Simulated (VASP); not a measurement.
# SiSn5 (P6/mmm) in VASP: a series of runs

Runs on SiSn5. Level: PBE. Tasks: relaxation of cell and atoms, single point.

All numbers are computed with VASP 6.6.1; they aren't measurements. Logs are shortened: lines on timing, memory, paths and dates and some standing lists are left out, and cuts for length are marked.

## Step 1: The cell of the first run

It takes space group P6/mmm (No. 191, hexagonal). The conventional cell has a = 3.171 Å, b = 3.171 Å, c = 17.865 Å, α = 90.00°, β = 90.00°, γ = 120.00°. Si (site symmetry 6/mmm) has 2 Sn at 2.98 Å and 6 Si at 3.17 Å within 3.9 Å. Sn (site symmetry 6mm) has 7 Sn at 2.98 to 3.17 Å and 1 Si at 2.98 Å within 3.9 Å. Within 3.9 Å of Sn (site symmetry 6mm) lie 8 Sn at 2.98 to 3.17 Å. Within 3.9 Å of Sn (site symmetry 6/mmm) lie 8 Sn at 2.98 to 3.17 Å.

## Step 2: Relaxation of cell and atoms, PBE

INCAR reads:

```
  PREC = Accurate
  ENCUT = 600
  EDIFF = 1E-6
  ISMEAR = 0
  SIGMA = 0.1
  LREAL = F
  LASPH = T
  NELM = 100
  ALGO = Normal
  ISIF = 3
  LWAVE = F
  LCHARG = F
  GGA = PE
  IBRION = 2
  NSW = 90
  EDIFFG = -0.04
```

KPOINTS reads:

```
regular mesh
0
Gamma
  6 6 1
```

POSCAR reads:

```
SiSn5
1.0
    3.1707991900      0.0000000000      0.0000000000
   -1.5853995900      2.7459926500      0.0000000000
    0.0000000000      0.0000000000     17.8653885700
Si Sn
1 5
Direct
    0.0000000000      0.0000000000      0.0000000000
    0.0000000000      0.0000000000      0.8333333300
    0.0000000000      0.0000000000      0.1666666700
    0.0000000000      0.0000000000      0.3333333300
    0.0000000000      0.0000000000      0.5000000000
    0.0000000000      0.0000000000      0.6666666700
```

Potentials or basis: VASP PAW PBE potentials, release 64 (Si, Sn_d).

The run is started by

```
$ cat potpaw_PBE.64/Si/POTCAR potpaw_PBE.64/Sn_d/POTCAR > POTCAR
$ mpirun -np 1 vasp_std > vasp.out
```

OUTCAR:

```text
PREC = Accurate
   ENCUT = 600
   EDIFF = 1E-6
   ISMEAR = 0
   LREAL = F
   LASPH = T
   NELM = 100
   ISIF = 3
   GGA = PE
   IBRION = 2
   NSW = 90
   EDIFFG = -0.04

 ion  position               nearest neighbor table
   1  0.000  0.000  0.000-   2 2.98   3 2.98
   2  0.000  0.000  0.833-   6 2.98   1 2.98
   3  0.000  0.000  0.167-   4 2.98   1 2.98
   4  0.000  0.000  0.333-   3 2.98   5 2.98
   5  0.000  0.000  0.500-   4 2.98   6 2.98
   6  0.000  0.000  0.667-   2 2.98   5 2.98

  LATTYP: Found a hexagonal cell.
 ALAT       =     3.1707991900
 C/A-ratio  =     5.6343487870

  Lattice vectors:

 A1 = (   3.1707991900,   0.0000000000,   0.0000000000)
 A2 = (  -1.5853995900,   2.7459926500,   0.0000000000)
 A3 = (   0.0000000000,   0.0000000000,  17.8653885700)

Analysis of symmetry for initial positions (statically):
=====================================================================
 Subroutine PRICEL returns:
 Original cell was already a primitive cell.

 Routine SETGRP: Setting up the symmetry group for a
 hexagonal supercell.

 Subroutine GETGRP returns: Found 24 space group operations
 (whereof 24 operations were pure point group operations)
 out of a pool of 24 trial point group operations.

The static configuration has the point symmetry D_6h.

Analysis of symmetry for dynamics (positions and initial velocities):
=====================================================================
 Subroutine PRICEL returns:
 Original cell was already a primitive cell.

 Routine SETGRP: Setting up the symmetry group for a
 hexagonal supercell.

 Subroutine GETGRP returns: Found 24 space group operations
 (whereof 24 operations were pure point group operations)
 out of a pool of 24 trial point group operations.

The dynamic configuration has the point symmetry D_6h.

 Subroutine INISYM returns: Found 24 space group operations
 (whereof 24 operations are pure point group operations),
 and found     1 'primitive' translations

----------------------------------------------------------------------------------------

                                     Primitive cell

  volume of cell :     155.5538

  direct lattice vectors                    reciprocal lattice vectors
     3.170799190  0.000000000  0.000000000     0.315377903  0.182083517  0.000000000
    -1.585399590  2.745992650  0.000000000     0.000000000  0.364167034  0.000000000
     0.000000000  0.000000000 17.865388570     0.000000000  0.000000000  0.055974153

  length of vectors
     3.170799190  3.170799189 17.865388570     0.364167034  0.364167034  0.055974153

  position of ions in fractional coordinates (direct lattice)
     0.000000000  0.000000000  0.000000000
     0.000000000  0.000000000  0.833333330
     0.000000000  0.000000000  0.166666670
     0.000000000  0.000000000  0.333333330
     0.000000000  0.000000000  0.500000000
     0.000000000  0.000000000  0.666666670

  ion indices of the primitive-cell ions
   primitive index   ion index
                 1           1
                 2           2
                 3           3
                 4           4
                 5           5
                 6           6

----------------------------------------------------------------------------------------

 KPOINTS: regular mesh

Automatic generation of k-mesh.
 Grid dimensions read from file:
 generate k-points for:    6    6    1

 Generating k-lattice:

  Cartesian coordinates                     Fractional coordinates (reciprocal lattice)
     0.052562984  0.030347253  0.000000000     0.166666667 -0.000000000  0.000000000
     0.000000000  0.060694506  0.000000000     0.000000000  0.166666667  0.000000000
     0.000000000  0.000000000  0.055974153     0.000000000  0.000000000  1.000000000

  Length of vectors
     0.060694506  0.060694506  0.055974153

  Shift w.r.t. Gamma in fractional coordinates (k-lattice)
     0.000000000  0.000000000  0.000000000

 Subroutine IBZKPT returns following result:
 ===========================================

 Found      7 irreducible k-points:

 Following reciprocal coordinates:
            Coordinates               Weight
  0.000000  0.000000  0.000000      1.000000
  0.166667  0.000000  0.000000      6.000000
  0.333333  0.000000  0.000000      6.000000
  0.500000  0.000000  0.000000      3.000000
  0.166667  0.166667  0.000000      6.000000
  0.333333  0.166667  0.000000     12.000000
  0.333333  0.333333  0.000000      2.000000
   k-points           NKPTS =      7   k-points in BZ     NKDIM =      7   number of bands    NBANDS=     44
   number of dos      NEDOS =    301   number of ions     NIONS =      6
   total plane-waves  NPLWV = 112896
   dimension x,y,z NGX =    28 NGY =   28 NGZ =  144
   dimension x,y,z NGXF=    56 NGYF=   56 NGZF=  288
   ions per type =               1   5
   NGX,Y,Z   is equivalent  to a cutoff of  14.68, 14.68, 13.40 a.u.
   NGXF,Y,Z  is equivalent  to a cutoff of  29.36, 29.36, 26.80 a.u.
 SYSTEM =  unknown system
   PREC   = accura    normal or accurate (medium, high low for compatibility)
   ISTART =      0    job   : 0-new  1-cont  2-samecut
   ICHARG =      2    charge: 1-file 2-atom 10-const
   ISPIN  =      1    spin polarized calculation?
   LNONCOLLINEAR =      F non collinear calculations
   LSORBIT =      F    spin-orbit coupling
   LASPH  =      T    aspherical Exc in radial PAW
   ENCUT  =  600.0 eV  44.10 Ry    6.64 a.u.   6.33  6.33 35.68*2*pi/ulx,y,z
   NELM   =    100;   NELMIN=  2; NELMDL= -5     # of ELM steps
   EDIFF  = 0.1E-05   stopping-criterion for ELM
   LREAL  =      F    real-space projection
   EDIFFG = -.4E-01   stopping-criterion for IOM
   NSW    =     90    number of steps for IOM
   IBRION =      2    ionic relax: 0-MD 1-quasi-New 2-CG
   NFREE  =      1    steps in history (QN), initial steepest desc. (CG)
   ISIF   =      3    stress and relaxation
   ISYM   =      2    0-nonsym 1-usesym 2-fastsym
   POTIM  = 0.5000    time-step for ionic-motion
   TEBEG  =    0.0;   TEEND  =   0.0 temperature during run
   PSTRESS=    0.0 pullay stress
   NELECT =      74.0000    total number of electrons
   NUPDOWN=      -1.0000    fix difference up-down
   EMIN   =  10.00;   EMAX   =-10.00  energy-range for DOS
   EFERMI =   0.00;   METHOD = LEGACY
   ISMEAR =     0;   SIGMA  =   0.10  broadening in eV -4-tet -1-fermi 0-gaus
   EFERMI_NEDOS =   21; number of points for ismear=-14 and -15
   IALGO  =     38    algorithm
   IMIX   =      4    mixing-type and parameters
     AMIX     =   0.40;   BMIX     =  1.00
     AMIX_MAG =   1.60;   BMIX_MAG =  1.00
  volume/ion in A,a.u.               =      25.93       174.95
  Fermi-wavevector in a.u.,A,eV,Ry     =   1.277983  2.415038 22.221601  1.633242
  Thomas-Fermi vector in A             =   2.410552
   LORBIT       =      0    0 simple, 1 ext, 2 COOP (PROOUT), +10 PAW based schemes
   GGA     = PE    functional components
   LHFCALC =     F    Hartree Fock is set to
   AEXX    =    0.0000 exact exchange contribution
   IVDW    =     0    specifies the selected vdW correction
   LEPSILON=     F    determine dielectric tensor
   LRPA    =     F    only Hartree local field effects (RPA)
 conjugate gradient relaxation of ions
 non-spin polarized calculation
 Gauss-broadening in eV      SIGMA  =   0.10
  energy-cutoff  :      600.00
  volume of cell :      155.55
 maximum number of plane-waves:      5211
 NGX is ok and might be reduce to    28
   NGX = 13   NGY = 13   NGZ = 71

--------------------------------------- Ionic step        1  -------------------------------------------

 number of electron      74.0000021 magnetization

 Free energy of the ion-electron system (eV)
  ---------------------------------------------------
  ext. energy  EPLUGINS =         0.00000000
  ---------------------------------------------------
  free energy    TOTEN  =       -23.32927109 eV

  energy without entropy =      -23.29427506  energy(sigma->0) =      -23.31177307

------------------------ aborting loop because EDIFF is reached ----------------------------------------

  FORCE on cell =-STRESS in cart. coord.  units (eV):
  Direction    XX          YY          ZZ          XY          YZ          ZX
  --------------------------------------------------------------------------------------
  -------------------------------------------------------------------------------------
  Total        0.0718028      0.0718028      4.6251505      0.0000000      0.0000000     -0.0000000
  in kB        0.7395564      0.7395564     47.6382581      0.0000000      0.0000000     -0.0000000
  external PRESSURE =      16.3724570 kB  Pullay stress =       0.0000000 kB
[... 101 lines left out ...]
  FREE ENERGIE OF THE ION-ELECTRON SYSTEM (eV)
  ---------------------------------------------------
  free  energy   TOTEN  =       -23.4525637734 eV

  energy  without entropy=      -23.4363397822  energy(sigma->0) =      -23.44445178

[... ionic steps 4 to 10 ...]

--------------------------------------- Ionic step       11  -------------------------------------------

 number of electron      74.0000009 magnetization

------------------------ aborting loop because EDIFF is reached ----------------------------------------

  FORCE on cell =-STRESS in cart. coord.  units (eV):
  Direction    XX          YY          ZZ          XY          YZ          ZX
  --------------------------------------------------------------------------------------
  -------------------------------------------------------------------------------------
  Total       -0.3041570     -0.3041570      0.0970746     -0.0000000      0.0000000      0.0000000
  in kB       -3.0426999     -3.0426999      0.9711067     -0.0000000      0.0000000      0.0000000
  external PRESSURE =      -1.7047644 kB  Pullay stress =       0.0000000 kB
[... 65 lines left out ...]
  energy  without entropy=      -23.5541717726  energy(sigma->0) =      -23.56718699

--------------------------------------- Ionic step       13  -------------------------------------------

 number of electron      74.0000012 magnetization

 Free energy of the ion-electron system (eV)
  ---------------------------------------------------
  ext. energy  EPLUGINS =         0.00000000
  ---------------------------------------------------
  free energy    TOTEN  =       -23.58144182 eV

  energy without entropy =      -23.55586161  energy(sigma->0) =      -23.56865172

 E-fermi :   7.8579     XC(G=0): -10.1321

 val. band max:        7.7248861755   @ k =   0.1667   0.1667   0.0000
 cond. band min:       7.9081157317   @ k =   0.3333   0.0000   0.0000
 fundamental gap:      0.1832295562
 Fermi energy:         7.8578555016

 k-point     1 :       0.0000    0.0000    0.0000
  band No.  band energies     occupation
      1     -14.2503      2.00000
      2     -14.1646      2.00000
      3     -14.1646      2.00000
      4     -14.1639      2.00000
      5     -14.1238      2.00000
      6     -14.1238      2.00000
[... 351 lines left out ...]
  FREE ENERGIE OF THE ION-ELECTRON SYSTEM (eV)
  ---------------------------------------------------
  free  energy   TOTEN  =       -23.5814418217 eV

  energy  without entropy=      -23.5558616144  energy(sigma->0) =      -23.56865172

 reached required accuracy - stopping structural energy minimisation
```

Run time: 28 min. Hardware: 1 thread of Intel Xeon 8259CL, shared host; peak memory 0.37 GiB.

Results:

| Item | Value |
| --- | --- |
| Free energy | -23.5814 eV |
| Relaxed volume | 26.58 Å³/atom |
| Relaxed cell | a = 3.178 Å, b = 3.178 Å, c = 18.233 Å, α = 90.00°, β = 90.00°, γ = 120.00° |
| Space group after relaxing (to 0.1 Å) | P6/mmm (No. 191) |
| Energy gained by relaxing | 42.0 meV/atom |
| Ionic steps | 13 |
| Pressure after relaxing | 0.0 GPa |
| Largest force after relaxing | 0.033 eV/Å |

Forces in eV/Å, atoms in the order of the input:
```
Si   0.000  0.000  0.000
Sn   0.000  0.000 -0.033
Sn   0.000  0.000  0.033
Sn   0.000  0.000 -0.008
Sn   0.000  0.000  0.000
Sn   0.000  0.000  0.008
```

The path:
```tsv
step	energy change (eV)	largest force (eV/Å)	pressure (GPa)	volume (Å³)
1	0.0000	0.7345	1.64	155.55
2	-0.1216	0.3700	0.01	161.52
3	-0.1233	0.3248	-0.27	162.56
4	-0.1234	0.3372	-0.20	162.32
5	-0.1396	0.2967	-0.18	161.95
6	-0.1804	0.2251	-0.02	160.82
7	-0.2302	0.2532	0.30	158.57
8	-0.2449	0.1490	-0.07	160.11
9	-0.2452	0.1338	-0.12	160.37
10	-0.2509	0.0578	-0.19	160.20
11	-0.2512	0.0541	-0.17	160.16
12	-0.2509	0.0274	0.32	158.76
13	-0.2522	0.0333	0.04	159.49
```

Final structure:
```cif
data_structure
_symmetry_space_group_name_H-M 'P 1'
_symmetry_Int_Tables_number 1
_cell_length_a 3.1782
_cell_length_b 3.1782
_cell_length_c 18.2329
_cell_angle_alpha 90.000
_cell_angle_beta 90.000
_cell_angle_gamma 120.000
_cell_volume 159.49
loop_
_atom_site_label
_atom_site_type_symbol
_atom_site_fract_x
_atom_site_fract_y
_atom_site_fract_z
_atom_site_occupancy
Si1 Si 0.00000 0.00000 0.00000 1
Sn1 Sn 0.00000 0.00000 0.84818 1
Sn2 Sn 0.00000 0.00000 0.15182 1
Sn3 Sn 0.00000 0.00000 0.32439 1
Sn4 Sn 0.00000 0.00000 0.50000 1
Sn5 Sn 0.00000 0.00000 0.67561 1
```

Levels at points of the mesh, in eV from the Fermi level:
| k point | band 33 | band 34 | band 35 | band 36 | band 37 | band 38 | band 39 | band 40 | band 41 | band 42 |
| --- | --- | --- | --- | --- | --- | --- | --- | --- | --- | --- |
| (0.00, 0.00, 0.00) | -3.07 | -2.95 | 0.94 | 1.00 | 4.81 | 5.52 | 5.52 | 7.50 | 7.50 | 7.66 |
| (0.50, 0.00, 0.00) | -4.53 | -3.85 | -3.61 | -3.46 | -2.28 | -1.90 | 0.49 | 0.82 | 2.65 | 2.77 |

Caveat: the k points lie up to 0.38 Å⁻¹ apart in the final cell; the highest band isn't always empty, so the run may have too few bands; spin-orbit coupling is left out, which moves the levels of the heavy elements.

## Step 3: Single point, PBE

This run uses another cell than the first one, of 26.57 Å³/atom.

INCAR reads:

```
SYSTEM = SiSn5
  ALGO = Fast
  EDIFF = 1E-6
  ENCUT = 520
  GGA = PE
  ISIF = 2
  ISMEAR = 0
  LASPH = .True.
  LCHARG = .True.
  LELF = .True.
  LREAL = .False.
  LVHAR = .True.
  LWAVE = .False.
  NBANDS = 46
  NELM = 100
  PREC = Accurate
  SIGMA = 0.1
```

KPOINTS reads:

```
k-points
0
Gamma
  12 12 2
  0 0 0
```

POSCAR reads:

```
SiSn5
1.0
    3.2064673971      0.0000000000      0.0000000000
   -1.6032336986      2.7768822223      0.0000000000
    0.0000000000      0.0000000000     17.9056401997
Si Sn
1 5
Direct
    0.0000000000      0.0000000000      0.0000000000
    0.0000000000      0.0000000000      0.8452084115
    0.0000000000      0.0000000000      0.1547915885
    0.0000000000      0.0000000000      0.3277052212
    0.0000000000      0.0000000000      0.5000000000
    0.0000000000      0.0000000000      0.6722947788
```

Potentials or basis: VASP PAW PBE potentials, release 64 (Si, Sn_d).

The run is started by

```
$ cat potpaw_PBE.64/Si/POTCAR potpaw_PBE.64/Sn_d/POTCAR > POTCAR
$ mpirun -np 1 vasp_std > vasp.out
```

OUTCAR:

```text
SYSTEM = SiSn5
   EDIFF = 1E-6
   ENCUT = 520
   GGA = PE
   ISIF = 2
   ISMEAR = 0
   LASPH = .True.
   LREAL = .False.
   NELM = 100
   PREC = Accurate

 ion  position               nearest neighbor table
   1  0.000  0.000  0.000-   2 2.77   3 2.77
   2  0.000  0.000  0.845-   1 2.77   6 3.10
   3  0.000  0.000  0.155-   1 2.77   4 3.10
   4  0.000  0.000  0.328-   5 3.09   3 3.10
   5  0.000  0.000  0.500-   4 3.09   6 3.09
   6  0.000  0.000  0.672-   5 3.09   2 3.10

  LATTYP: Found a hexagonal cell.
 ALAT       =     3.2064673971
 C/A-ratio  =     5.5842264967

  Lattice vectors:

 A1 = (   3.2064673971,   0.0000000000,   0.0000000000)
 A2 = (  -1.6032336986,   2.7768822223,   0.0000000000)
 A3 = (   0.0000000000,   0.0000000000,  17.9056401997)

Analysis of symmetry for initial positions (statically):
=====================================================================
 Subroutine PRICEL returns:
 Original cell was already a primitive cell.

[... 180 lines left out ...]

 val. band max:        7.4929525048   @ k =   0.1667   0.0000   0.5000
 cond. band min:       7.5385602479   @ k =   0.3333   0.2500   0.5000
 fundamental gap:      0.0456077431
 Fermi energy:         7.5047225926

 k-point     1 :       0.0000    0.0000    0.0000
  band No.  band energies     occupation
      1     -14.1467      2.00000
      2     -14.1074      2.00000
      3     -14.0543      2.00000
      4     -14.0543      2.00000
      5     -14.0543      2.00000
      6     -14.0543      2.00000
[... 1165 lines left out ...]
     45      12.5534      0.00000
     46      13.0527      0.00000

 [... further k-points ...]

------------------------ aborting loop because EDIFF is reached ----------------------------------------

  FORCE on cell =-STRESS in cart. coord.  units (eV):
  Direction    XX          YY          ZZ          XY          YZ          ZX
  --------------------------------------------------------------------------------------
  -------------------------------------------------------------------------------------
  Total       -0.0356263     -0.0356263      0.0019827      0.0000000      0.0000000      0.0000000
  in kB       -0.3580194     -0.3580194      0.0199244      0.0000000      0.0000000      0.0000000
  external PRESSURE =      -0.2320381 kB  Pullay stress =       0.0000000 kB

 VOLUME and BASIS-vectors are now :
 -----------------------------------------------------------------------------
  energy-cutoff  :      520.00
  volume of cell :      159.43
      direct lattice vectors                 reciprocal lattice vectors
     3.206467397  0.000000000  0.000000000     0.311869692  0.180058051  0.000000000
    -1.603233699  2.776882222  0.000000000     0.000000000  0.360116101  0.000000000
     0.000000000  0.000000000 17.905640200     0.000000000  0.000000000  0.055848324

 POSITION                                       TOTAL-FORCE (eV/Angst)
 -----------------------------------------------------------------------------------
      0.00000      0.00000      0.00000         0.000000     -0.000000      0.000000
      0.00000      0.00000     15.13400         0.000000     -0.000000     -0.002264
      0.00000      0.00000      2.77164        -0.000000      0.000000      0.002264
      0.00000      0.00000      5.86777         0.000000      0.000000      0.001362
      0.00000      0.00000      8.95282         0.000000     -0.000000      0.000000
      0.00000      0.00000     12.03787         0.000000      0.000000     -0.001362
 -----------------------------------------------------------------------------------
    total drift:                                0.000000      0.000000      0.000000

  FREE ENERGIE OF THE ION-ELECTRON SYSTEM (eV)
  ---------------------------------------------------
  free  energy   TOTEN  =       -23.4274001267 eV

  energy  without entropy=      -23.4124022826  energy(sigma->0) =      -23.41990120
```

stdout:

```text
POSCAR found type information on POSCAR SiSn
 POSCAR found :  2 types and       6 ions
 scaLAPACK will be used
 LDA part: xc-table for (Slater+PW92), standard interpolation
 POSCAR, INCAR and KPOINTS ok, starting setup
 FFT: planning ... GRIDC
 FFT: planning ... GRID_SOFT
 FFT: planning ... GRID
 WAVECAR not read
 entering main loop
```

Wall time 7.9 min (1 thread of Intel Xeon 8259CL, shared host); peak memory 0.39 GiB.

What came out:

```yaml
Free_energy: -23.4274 eV
Pressure: 0.0 GPa
Band_gap_on_the_k_mesh: zero (bands 37 and 38 overlap by 7.26 eV)
```

Forces on the atoms (eV/Å):
```
Si   0.000  0.000  0.000
Sn   0.000  0.000 -0.002
Sn   0.000  0.000  0.002
Sn   0.000  0.000  0.001
Sn   0.000  0.000  0.000
Sn   0.000  0.000 -0.001
```

Levels at points of the mesh, in eV from the Fermi level:
| k point | band 34 | band 35 | band 36 | band 37 | band 38 | band 39 | band 40 | band 41 |
| --- | --- | --- | --- | --- | --- | --- | --- | --- |
| (0.00, 0.00, 0.00) | -2.40 | 1.63 | 1.82 | 5.44 | 5.44 | 5.58 | 7.52 | 7.52 |
| (0.50, 0.00, 0.00) | -3.45 | -3.16 | -2.89 | -1.94 | -1.68 | 0.92 | 1.26 | 2.81 |
| (0.00, 0.00, 0.50) | -0.50 | -0.45 | 3.68 | 4.41 | 5.44 | 5.44 | 7.43 | 7.43 |
| (0.50, 0.00, 0.50) | -3.74 | -3.60 | -2.58 | -2.05 | -0.88 | -0.49 | 2.81 | 3.03 |

Caveat: spin-orbit coupling is left out, which moves the levels of the heavy elements.

The «fundamental gap» in VASP's log is the distance between the sampled levels on either side of the Fermi energy, which even a metal has on a finite mesh.

A second look at the settings:

The output of one of the VASP runs behind these results (SiSn5, PBE, 6×6×1 mesh) holds a warning:

```
Your highest band is occupied at some k-points! Unless you are
performing a calculation for an insulator or semiconductor, without
unoccupied bands, you have included TOO FEW BANDS!! Please increase
the parameter NBANDS in file INCAR to ensure that the highest band
is unoccupied at all k-points. It is always recommended to include
a few unoccupied bands to accelerate the convergence of
molecular-dynamics runs (even for insulators or semiconductors),
since the presence of unoccupied bands improves wavefunction
prediction and helps to suppress 'band-crossings'.
```

With 44 bands the highest one wasn't always empty. A run without an empty band can't tell whether further states should be occupied, and if they should, its results are off.

So the calculation was run again with this line in the INCAR, all else as before:

```
NBANDS = 62
```

The warning no longer appears.

|  | first run | second run |
| --- | --- | --- |
| energy per atom, σ → 0 (eV) | -3.9281 | -3.9280 |
| relaxed volume per atom (Å³) | 26.58 | 26.55 |
| relaxed length of the first cell vector (Å) | 3.178 | 3.175 |
| relaxed length of the third cell vector (Å) | 18.233 | 18.249 |

Here the values hardly move, which could only be known by checking.

Both runs used VASP 6.6.1, the later one in a build with local bug fixes. The second took 7.5 min on one core of an Intel Xeon 6975P-C, on a shared host.
